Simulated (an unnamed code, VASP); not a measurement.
# Cross-check of GaSe between VASP and the unnamed code

One calculation is typed for both programs; each brings its own data sets. How far apart do they land? The cell is taken from a series of runs on this material, whose earlier steps may have relaxed, scaled, displaced or heated it; both programs get it as it stands.

Main program and level: unnamed code; plane waves, with VASP 6.6.1 beside it; PBEsol.

### Step 1. The starting structure

Symmetry: P6_3/mmc, No. 194, hexagonal system. The conventional cell has a = 3.747 Å, b = 3.747 Å, c = 16.358 Å, α = 90.00°, β = 90.00°, γ = 120.00°. Nearest to Ga lie 1 Ga at 2.43 Å and 3 Se at 2.46 Å. Nearest to Se lie 3 Ga at 2.46 Å. Farther neighbours and most contacts between anions are not listed.

As a file:

```cif
data_structure
_symmetry_space_group_name_H-M 'P 1'
_symmetry_Int_Tables_number 1
_cell_length_a 3.7474
_cell_length_b 3.7474
_cell_length_c 16.3577
_cell_angle_alpha 90.000
_cell_angle_beta 90.000
_cell_angle_gamma 120.000
_cell_volume 198.94
loop_
_atom_site_label
_atom_site_type_symbol
_atom_site_fract_x
_atom_site_fract_y
_atom_site_fract_z
_atom_site_occupancy
Ga1 Ga 0.33333 0.66667 0.17566 1
Ga2 Ga 0.66667 0.33333 0.67566 1
Ga3 Ga 0.33333 0.66667 0.32434 1
Ga4 Ga 0.66667 0.33333 0.82434 1
Se5 Se 0.33333 0.66667 0.60402 1
Se6 Se 0.66667 0.33333 0.10402 1
Se7 Se 0.33333 0.66667 0.89598 1
Se8 Se 0.66667 0.33333 0.39598 1
```

### Step 2. VASP: dielectric response, PBEsol

The response to a field tests empty states and converges slowly with the mesh.

Lines of VASP's logs that name or quote its potential files are left out.

File INCAR:

```
SYSTEM = GaSe
PREC = Accurate
ENCUT = 400
EDIFF = 1E-08
NELM = 120
ISMEAR = 0
SIGMA = 0.01
LREAL = .FALSE.
ALGO = Normal
GGA = PS
NBANDS = 47
LORBIT = 11
LWAVE = .FALSE.
LCHARG = .FALSE.
ISIF = 2
LEPSILON = .TRUE.
LASPH = .TRUE.
GGA_COMPAT = .FALSE.
EFERMI = MIDGAP
KPAR = 2
```

File POSCAR:

```
GaSe
1.0
    3.7474215698      0.0000000000      0.0000000000
   -1.8737107849      3.2453622781      0.0000000000
    0.0000000000      0.0000000000     16.3576524482
Ga Se
4 4
Direct
    0.3333333333      0.6666666667      0.1756610651
    0.6666666667      0.3333333333      0.6756610651
    0.3333333333      0.6666666667      0.3243389349
    0.6666666667      0.3333333333      0.8243389349
    0.3333333333      0.6666666667      0.6040224613
    0.6666666667      0.3333333333      0.1040224613
    0.3333333333      0.6666666667      0.8959775387
    0.6666666667      0.3333333333      0.3959775387
```

File KPOINTS:

```
Automatic mesh
0
Gamma
7 7 2
0 0 0
```

PAW data sets: Ga_d and Se (PBE family, release 64).

On the command line:

```console
> mpirun -np 2 vasp_std
```

Numbers of over 12 decimals in the logs are rounded to 6 here.

Log:

```text
[banner, memory and clock lines left out]
running    2 mpi-ranks, on    1 nodes
 distrk:  each k-point on    1 cores,    2 groups
 distr:  one band on    1 cores,    1 groups

 POSCAR found type information on POSCAR GaSe
 POSCAR found :  2 types and       8 ions
|                                                                             |
|               ----> ADVICE to this user running VASP <----                  |
|                                                                             |
|     You enforced a specific xc type in the INCAR file but a different       |
|     [... a line on the potential file left out ...]
|     I HOPE YOU KNOW WHAT YOU ARE DOING!                                     |
|                                                                             |

 LDA part: xc-table for (Slater+PW92), standard interpolation
 POSCAR, INCAR and KPOINTS ok, starting setup
 FFT: planning ... GRIDC
 FFT: planning ... GRID_SOFT
 FFT: planning ... GRID
 WAVECAR not read
 entering main loop
       N       E                     dE             d eps       ncg     rms          rms(c)
DAV:   1     0.655510802463E+03    0.65551E+03   -0.29953E+04  1605   0.192E+03
DAV:   2     0.739345681449E+02   -0.58158E+03   -0.56074E+03  1645   0.537E+02
DAV:   3    -0.268646978684E+02   -0.10080E+03   -0.97071E+02  1795   0.161E+02
DAV:   4    -0.336726249378E+02   -0.68079E+01   -0.67575E+01  1897   0.447E+01
DAV:   5    -0.338437217705E+02   -0.17110E+00   -0.17087E+00  1745   0.701E+00    0.764E+00
DAV:   6    -0.333462615441E+02    0.49746E+00   -0.76377E-01  2187   0.141E+01    0.454E+00
DAV:   7    -0.332347740392E+02    0.11149E+00   -0.62434E-01  1795   0.436E+00    0.623E-01
DAV:   8    -0.332368658959E+02   -0.20919E-02   -0.10275E-01  1714   0.314E+00    0.417E-01
DAV:   9    -0.332375915079E+02   -0.72561E-03   -0.10606E-02  1893   0.828E-01    0.131E-01
DAV:  10    -0.332375301538E+02    0.61354E-04   -0.19284E-03  1955   0.249E-01    0.641E-02
DAV:  11    -0.332376671314E+02   -0.13698E-03   -0.46106E-04  1813   0.908E-02    0.257E-02
DAV:  12    -0.332376749509E+02   -0.78195E-05   -0.53577E-05  1812   0.575E-02    0.232E-02
DAV:  13    -0.332376818776E+02   -0.69267E-05   -0.17577E-05  1804   0.258E-02    0.337E-03
DAV:  14    -0.332376814223E+02    0.45524E-06   -0.39054E-06  2018   0.230E-02    0.234E-03
DAV:  15    -0.332376815804E+02   -0.15806E-06   -0.53082E-07  1894   0.476E-03    0.726E-04
DAV:  16    -0.332376816011E+02   -0.20726E-07   -0.12612E-07  1747   0.247E-03    0.317E-04
DAV:  17    -0.332376815895E+02    0.11634E-07   -0.12848E-08  1340   0.585E-04    0.963E-05
DAV:  18    -0.332376815862E+02    0.33233E-08   -0.43871E-09  1087   0.722E-04
   1 F= -.33237682E+02 E0= -.33237682E+02  d E =0.000000E+00
 Linear response reoptimize wavefunctions to high precision
DAV:   1    -0.332376815874E+02   -0.12697E-08   -0.10738E-09  1032   0.241E-04
DAV:   2    -0.332376815875E+02   -0.65484E-10   -0.36607E-10   983   0.130E-04
 Linear response G [H, r] |phi>, progress :
  Direction:   1
       N       E                     dE             d eps       ncg     rms
RMM:   1    -0.161982228061E+03   -0.16198E+03    0.11270E+03  1720   0.302E+02
RMM:   2    -0.185865043387E+03   -0.23883E+02   -0.46119E+02  2837   0.645E+01
RMM:   3    -0.198259010912E+03   -0.12394E+02   -0.62564E+01  2974   0.198E+01
RMM:   4    -0.198850307910E+03   -0.59130E+00   -0.41740E+00  3002   0.552E+00
RMM:   5    -0.198874155372E+03   -0.23847E-01   -0.56700E-01  3077   0.163E+00
RMM:   6    -0.198885713426E+03   -0.11558E-01   -0.10344E-01  3149   0.623E-01
RMM:   7    -0.198886583253E+03   -0.86983E-03   -0.16715E-02  3313   0.216E-01
RMM:   8    -0.198886978273E+03   -0.39502E-03   -0.41766E-03  3417   0.943E-02
RMM:   9    -0.198887046558E+03   -0.68285E-04   -0.10323E-03  3591   0.423E-02
RMM:  10    -0.198887065597E+03   -0.19039E-04   -0.39108E-04  3638   0.236E-02
RMM:  11    -0.198887072142E+03   -0.65452E-05   -0.18825E-04  3748   0.156E-02
RMM:  12    -0.198887074017E+03   -0.18752E-05   -0.13835E-04  3736   0.122E-02
RMM:  13    -0.198887072949E+03    0.10687E-05   -0.10117E-04  3717   0.108E-02
RMM:  14    -0.198887073492E+03   -0.54316E-06   -0.10188E-04  3648   0.101E-02
RMM:  15    -0.198887073314E+03    0.17781E-06   -0.94348E-05  3566   0.986E-03
RMM:  16    -0.198887074050E+03   -0.73556E-06   -0.10291E-04  3511   0.965E-03
RMM:  17    -0.198887075946E+03   -0.18967E-05   -0.12837E-04  3485   0.959E-03
 Linear response G [H, r] |phi>, progress :
  Direction:   2
       N       E                     dE             d eps       ncg     rms
RMM:   1    -0.161613742944E+03   -0.16161E+03    0.10019E+03  1783   0.300E+02
RMM:   2    -0.211451249863E+03   -0.49838E+02   -0.40103E+02  2864   0.628E+01
RMM:   3    -0.227663279469E+03   -0.16212E+02   -0.58270E+01  2948   0.185E+01
[...]
Linear response to external field (no local field effect), progress :
  Direction:   1
       N       E                     dE             d eps       ncg     rms          rms(c)
RMM:   1    -0.763927961251E+00   -0.76393E+00    0.14368E+01  1697   0.104E+01
RMM:   2    -0.385898732384E+01   -0.30951E+01   -0.13727E+00  2901   0.269E+00
RMM:   3    -0.389805243382E+01   -0.39065E-01   -0.16576E-01  3033   0.659E-01
[...]
N       E                     dE             d eps       ncg     rms          rms(c)
RMM:   1    -0.969281052700E+00   -0.96928E+00    0.13643E+01  1740   0.101E+01
RMM:   2    -0.446080484198E+01   -0.34915E+01   -0.17361E+00  2852   0.260E+00
RMM:   3    -0.451864380131E+01   -0.57839E-01   -0.14385E-01  2998   0.623E-01
RMM:   4    -0.452139250515E+01   -0.27487E-02   -0.10602E-02  3009   0.178E-01
RMM:   5    -0.452169810764E+01   -0.30560E-03   -0.16735E-03  3013   0.573E-02
RMM:   6    -0.452174490917E+01   -0.46802E-04   -0.16286E-04  3032   0.202E-02
RMM:   7    -0.452175180646E+01   -0.68973E-05   -0.35052E-05  3055   0.755E-03
RMM:   8    -0.452175304895E+01   -0.12425E-05   -0.58890E-06  3076   0.297E-03
RMM:   9    -0.452175301083E+01    0.38118E-07   -0.94678E-07  3029   0.128E-03
RMM:  10    -0.452175308119E+01   -0.70360E-07   -0.75844E-07  2864   0.672E-04
RMM:  11    -0.452175305880E+01    0.22389E-07   -0.36815E-07  2639   0.453E-04
RMM:  12    -0.452175306271E+01   -0.39027E-08   -0.37430E-07  2338   0.380E-04
RMM:  13    -0.452175304191E+01    0.20799E-07   -0.10301E-07  2111   0.357E-04
RMM:  14    -0.452175307537E+01   -0.33461E-07   -0.30125E-07  2039   0.354E-04
RMM:  15    -0.452175303795E+01    0.37417E-07    0.46356E-07  2025   0.351E-04
 change of polarisation eV/A/(eV/A) component  3 :    -0.000     0.000     9.044
 dielectric tensor                  component  3 :    -0.000     0.000     9.226
 Linear response to external field, progress :
  Direction:   1
       N       E                     dE             d eps       ncg     rms          rms(c)
RMM:   1    -0.788231967341E+00   -0.78823E+00    0.17692E+01  3379   0.107E+01
RMM:   2    -0.452504817844E+01   -0.37368E+01   -0.14222E+00  5737   0.271E+00    0.327E+00
RMM:   3    -0.435610851767E+01    0.16894E+00   -0.30930E-01  5652   0.162E+00    0.181E+00
RMM:   4    -0.450732199570E+01   -0.15121E+00   -0.31067E-01  5657   0.182E+00    0.322E-01
RMM:   5    -0.453517466178E+01   -0.27853E-01   -0.24941E-02  5683   0.529E-01    0.144E-01
RMM:   6    -0.455278919317E+01   -0.17615E-01   -0.39072E-03  5682   0.215E-01    0.344E-02
RMM:   7    -0.455322368350E+01   -0.43449E-03   -0.39782E-04  5757   0.671E-02    0.156E-02
RMM:   8    -0.455578713354E+01   -0.25635E-02   -0.71001E-05  5737   0.253E-02    0.432E-03
RMM:   9    -0.455518207867E+01    0.60505E-03   -0.24624E-05  5930   0.782E-03    0.132E-03
RMM:  10    -0.455510883536E+01    0.73243E-04   -0.90891E-06  5892   0.312E-03    0.350E-04
RMM:  11    -0.455509310918E+01    0.15726E-04   -0.56420E-06  6015   0.117E-03    0.128E-04
RMM:  12    -0.455510336284E+01   -0.10254E-04   -0.19522E-06  6107   0.562E-04    0.365E-05
RMM:  13    -0.455510512442E+01   -0.17616E-05   -0.21205E-06  5813   0.372E-04    0.253E-05
RMM:  14    -0.455510508630E+01    0.38119E-07   -0.15749E-06  4715   0.305E-04    0.781E-06
 change of polarisation eV/A/(eV/A) component  1 :     8.444    -1.757    -0.000
 dielectric tensor                  component  1 :     8.680    -1.598    -0.000
 Linear response to external field, progress :
  Direction:   2
       N       E                     dE             d eps       ncg     rms          rms(c)
RMM:   1    -0.796820747750E+00   -0.79682E+00    0.17606E+01  3414   0.106E+01
RMM:   2    -0.452455674111E+01   -0.37277E+01   -0.13895E+00  5764   0.268E+00    0.327E+00
RMM:   3    -0.435568024957E+01    0.16888E+00   -0.31597E-01  5653   0.162E+00    0.182E+00
RMM:   4    -0.450735832997E+01   -0.15168E+00   -0.31278E-01  5715   0.182E+00    0.322E-01
RMM:   5    -0.453203749123E+01   -0.24679E-01   -0.22387E-02  5413   0.520E-01    0.119E-01
RMM:   6    -0.455250968517E+01   -0.20472E-01   -0.28990E-03  5726   0.207E-01    0.346E-02
RMM:   7    -0.455306982449E+01   -0.56014E-03   -0.39776E-04  5639   0.686E-02    0.134E-02
RMM:   8    -0.455541515309E+01   -0.23453E-02   -0.95430E-05  5630   0.272E-02    0.284E-03
RMM:   9    -0.455510977524E+01    0.30538E-03   -0.23759E-05  5833   0.903E-03    0.124E-03
RMM:  10    -0.455510803276E+01    0.17425E-05   -0.11967E-05  5707   0.361E-03    0.527E-04
RMM:  11    -0.455509780002E+01    0.10233E-04   -0.46388E-06  5844   0.151E-03    0.179E-04
RMM:  12    -0.455509740560E+01    0.39442E-06   -0.20109E-06  6170   0.700E-04    0.656E-05
RMM:  13    -0.455509744348E+01   -0.37882E-07   -0.93486E-07  5886   0.403E-04    0.239E-05
RMM:  14    -0.455509747917E+01   -0.35690E-07   -0.97471E-07  5173   0.312E-04    0.667E-06
 change of polarisation eV/A/(eV/A) component  2 :    -1.754     8.444    -0.000
 dielectric tensor                  component  2 :    -1.595     8.680    -0.000
 Linear response to external field, progress :
  Direction:   3
       N       E                     dE             d eps       ncg     rms          rms(c)
RMM:   1    -0.969281052700E+00   -0.96928E+00    0.13643E+01  1740   0.101E+01
RMM:   2    -0.446044642930E+01   -0.34912E+01   -0.17325E+00  2863   0.260E+00    0.392E+00
RMM:   3    -0.342320739544E+01    0.10372E+01   -0.13248E+00  2694   0.251E+00    0.146E+00
RMM:   4    -0.331733907058E+01    0.10587E+00   -0.64872E-01  2711   0.169E+00    0.766E-01
RMM:   5    -0.335113029429E+01   -0.33791E-01   -0.86929E-02  2880   0.930E-01    0.221E-01
RMM:   6    -0.336931887616E+01   -0.18189E-01   -0.21077E-02  3006   0.308E-01    0.153E-01
RMM:   7    -0.337813648216E+01   -0.88176E-02   -0.39675E-03  2560   0.163E-01    0.337E-02
RMM:   8    -0.338352039992E+01   -0.53839E-02   -0.69652E-04  3031   0.723E-02    0.182E-02
RMM:   9    -0.338336700647E+01    0.15339E-03   -0.48574E-05  2612   0.268E-02    0.556E-03
RMM:  10    -0.338389136304E+01   -0.52436E-03    0.16212E-04  2555   0.134E-02    0.186E-03
RMM:  11    -0.338388379839E+01    0.75646E-05   -0.16142E-05  2973   0.477E-03    0.963E-04
RMM:  12    -0.338392130069E+01   -0.37502E-04    0.52334E-06  2902   0.186E-03    0.367E-04
RMM:  13    -0.338392724026E+01   -0.59396E-05    0.18746E-06  2995   0.809E-04    0.201E-04
RMM:  14    -0.338392441748E+01    0.28228E-05    0.17867E-05  2774   0.601E-04    0.769E-05
RMM:  15    -0.338393017509E+01   -0.57576E-05   -0.10738E-05  2959   0.322E-04    0.248E-05
RMM:  16    -0.338392699736E+01    0.31777E-05    0.16920E-05  2349   0.245E-04    0.149E-05
RMM:  17    -0.338393153381E+01   -0.45364E-05   -0.27936E-05  2370   0.250E-04    0.263E-06
 change of polarisation eV/A/(eV/A) component  3 :    -0.000     0.000     6.299
 dielectric tensor                  component  3 :    -0.000     0.000     6.729
 Born effective charges drift removed
```

Parts of OUTCAR (step 2):

```text
ion  position               nearest neighbor table
   1  0.333  0.667  0.176-   3 2.43   6 2.46   6 2.46   6 2.46
   2  0.667  0.333  0.676-   4 2.43   5 2.46   5 2.46   5 2.46
   3  0.333  0.667  0.324-   1 2.43   8 2.46   8 2.46   8 2.46
   4  0.667  0.333  0.824-   2 2.43   7 2.46   7 2.46   7 2.46
   5  0.333  0.667  0.604-   2 2.46   2 2.46   2 2.46
   6  0.667  0.333  0.104-   1 2.46   1 2.46   1 2.46
   7  0.333  0.667  0.896-   4 2.46   4 2.46   4 2.46
   8  0.667  0.333  0.396-   3 2.46   3 2.46   3 2.46

  LATTYP: Found a hexagonal cell.
 ALAT       =     3.7474215698
 C/A-ratio  =     4.3650419745

 Subroutine GETGRP returns: Found 24 space group operations
 (whereof 12 operations were pure point group operations)

The static configuration has the point symmetry D_3d.
 The point group associated with its full space group is D_6h.

 Found     16 irreducible k-points:

   k-points           NKPTS =     16   k-points in BZ     NKDIM =     16   number of bands    NBANDS=     47

   dimension x,y,z NGX =    24 NGY =   24 NGZ =  108
   dimension x,y,z NGXF=    48 NGYF=   48 NGZF=  216

   ENCUT  =  400.0 eV  29.40 Ry    5.42 a.u.   6.11  6.11 26.68*2*pi/ulx,y,z

   NELECT =      76.0000    total number of electrons

 k-points in reciprocal lattice and weights: Automatic mesh
   0.00000000  0.00000000  0.00000000       0.010
   0.14285714 -0.00000000  0.00000000       0.061
   0.28571429 -0.00000000  0.00000000       0.061
   0.42857143 -0.00000000  0.00000000       0.061
   0.14285714  0.14285714  0.00000000       0.061
   0.28571429  0.14285714  0.00000000       0.122
   0.42857143  0.14285714  0.00000000       0.061
   0.28571429  0.28571429  0.00000000       0.061
   0.00000000  0.00000000  0.50000000       0.010
[...]
0.42857143  0.14285714  0.50000000       0.061
   0.28571429  0.28571429  0.50000000       0.061

 average (electrostatic) potential at core
       1 -67.0652       2 -67.0652       3 -67.0652       4 -67.0652       5 -55.1050
       6 -55.1050       7 -55.1050       8 -55.1050

  Total       -0.1166784     -0.1166784     -0.1495195      0.0000000      0.0000000      0.0000000
  in kB       -0.9396890     -0.9396890     -1.2041812      0.0000000      0.0000000      0.0000000
  external PRESSURE =      -1.0278531 kB  Pullay stress =       0.0000000 kB

  energy-cutoff  :      400.00
  volume of cell :      198.94
      direct lattice vectors                 reciprocal lattice vectors
     3.747421570  0.000000000  0.000000000     0.266850148  0.154066005  0.000000000
    -1.873710785  3.245362278  0.000000000     0.000000000  0.308132009  0.000000000
     0.000000000  0.000000000 16.357652448     0.000000000  0.000000000  0.061133467

 POSITION                                       TOTAL-FORCE (eV/Angst)
 -----------------------------------------------------------------------------------
     -0.00000      2.16357      2.87340        -0.000000      0.000000      0.022008
      1.87371      1.08179     11.05223        -0.000000      0.000000      0.022008
     -0.00000      2.16357      5.30542         0.000000     -0.000000     -0.022008
      1.87371      1.08179     13.48425        -0.000000     -0.000000     -0.022008
     -0.00000      2.16357      9.88039        -0.000000      0.000000     -0.017996
      1.87371      1.08179      1.70156         0.000000     -0.000000     -0.017996
     -0.00000      2.16357     14.65609        -0.000000      0.000000      0.017996
      1.87371      1.08179      6.47726         0.000000     -0.000000      0.017996
 -----------------------------------------------------------------------------------
    total drift:                               -0.000000      0.000000      0.000000

 MACROSCOPIC STATIC DIELECTRIC TENSOR (including local field effects in DFT)
 ------------------------------------------------------
           8.680232     0.000000     0.000000
           0.000000     8.680232     0.000000
           0.000000     0.000000     6.729154
 ------------------------------------------------------

 PIEZOELECTRIC TENSOR (including local field effects)  for field in x, y, z        (C/m^2)
          XX          YY          ZZ          XY          YZ          ZX
  --------------------------------------------------------------------------------
  x     0.00000     0.00000     0.00000     0.00000     0.00000     0.00000
  y     0.00000     0.00000     0.00000     0.00000     0.00000     0.00000
  z     0.00000     0.00000     0.00000     0.00000     0.00000     0.00000

 BORN EFFECTIVE CHARGES (including local field effects) (in |e|, cummulative output)
 ---------------------------------------------------------------------------------
 ion    1
    1     2.25866     0.00000     0.00000
    2     0.00000     2.25866    -0.00000
    3     0.00000    -0.00000     0.80825
 ion    2
    1     2.25866     0.00000     0.00000
    2     0.00000     2.25866     0.00000
    3     0.00000     0.00000     0.80825
 ion    3
    1     2.25866     0.00000    -0.00000
    2     0.00000     2.25866     0.00000
    3     0.00000     0.00000     0.80825
 ion    4
    1     2.25866     0.00000     0.00000
    2     0.00000     2.25866    -0.00000
    3     0.00000     0.00000     0.80825
 ion    5
    1    -2.25866     0.00000     0.00000
    2     0.00000    -2.25866     0.00000
    3     0.00000     0.00000    -0.80825
 ion    6
    1    -2.25866     0.00000     0.00000
    2     0.00000    -2.25866    -0.00000
    3    -0.00000     0.00000    -0.80825
 ion    7
    1    -2.25866     0.00000     0.00000
    2     0.00000    -2.25866    -0.00000
    3     0.00000     0.00000    -0.80825
 ion    8
    1    -2.25866     0.00000     0.00000
    2     0.00000    -2.25866     0.00000
    3    -0.00000     0.00000    -0.80825
```

The dielectric response converges more slowly with the mesh than energies do, so tensor and charges may still move on a finer one.

### A fault in the set-up: too coarse a k mesh for the dielectric tensor

The dielectric tensor of VASP's dielectric run in step 2 comes from a 7×7×2 mesh. It converges far more slowly with the k mesh than the energy does, because the transitions with the least energy weigh most and often lie in a small part of the zone. VASP doesn't warn of that, so only denser meshes can show it.

The rerun has a denser mesh. Changes to INCAR:

```diff
-KPAR = 2
+KPAR = 4
```

KPOINTS:

```
Automatic mesh
0
Gamma
14 14 4
0 0 0
```

KPAR shares the k points among the ranks and VASP rounds the bands to 48 for these ranks. Before and after:

| run | k mesh | ε∞ xx | ε∞ zz | Born charge xx of the first Ga (e) | Born charge xx of the first Se (e) |
| --- | --- | --- | --- | --- | --- |
| first run | 7×7×2 | 8.680 | 6.729 | 2.259 | -2.259 |
| the same again | 7×7×2 | 8.680 | 6.729 | 2.259 | -2.259 |
| test | 11×11×3 | 8.242 | 6.200 | 2.205 | -2.205 |
| rerun | 14×14×4 | 8.211 | 6.126 | 2.202 | -2.202 |

The series hasn't fully settled: in its last step ε∞ zz goes from 6.200 to 6.126 (-1.2 %), so the rerun is still uncertain by at least that much. The first run was on 2 MPI ranks of Intel Xeon Platinum 8488C (Sapphire Rapids), shared host. The new runs used another build of VASP 6.6.1, on 32 MPI ranks of AMD EPYC (Zen 4) in a virtual machine, shared host.

ε∞ xx goes from 8.680 to 8.211 (-5.4 %), ε∞ zz goes from 6.729 to 6.126 (-9.0 %) and the Born charge xx of the first Ga goes from 2.259 to 2.202 e (-2.5 %). These values supersede the first ones. Other numbers and conclusions above still rest on the first settings, and may be off too.

(Part 1 of 2 ends here.)

[Lines on the potential files, build, host, timing and source positions are cut from VASP's logs without a mark.]

[Logs are printed without paths, hosts, clocks, repeated set-up lines and the standing remarks that a program may print on its own settings, such as how far it seeks lower states.]

[Hosts, paths, dates, database ids (printed as entryN), source tags and the programs' standing remarks are cut or masked in the printed files.]

[VASP runs that did not converge can be left out without a line of their own.]
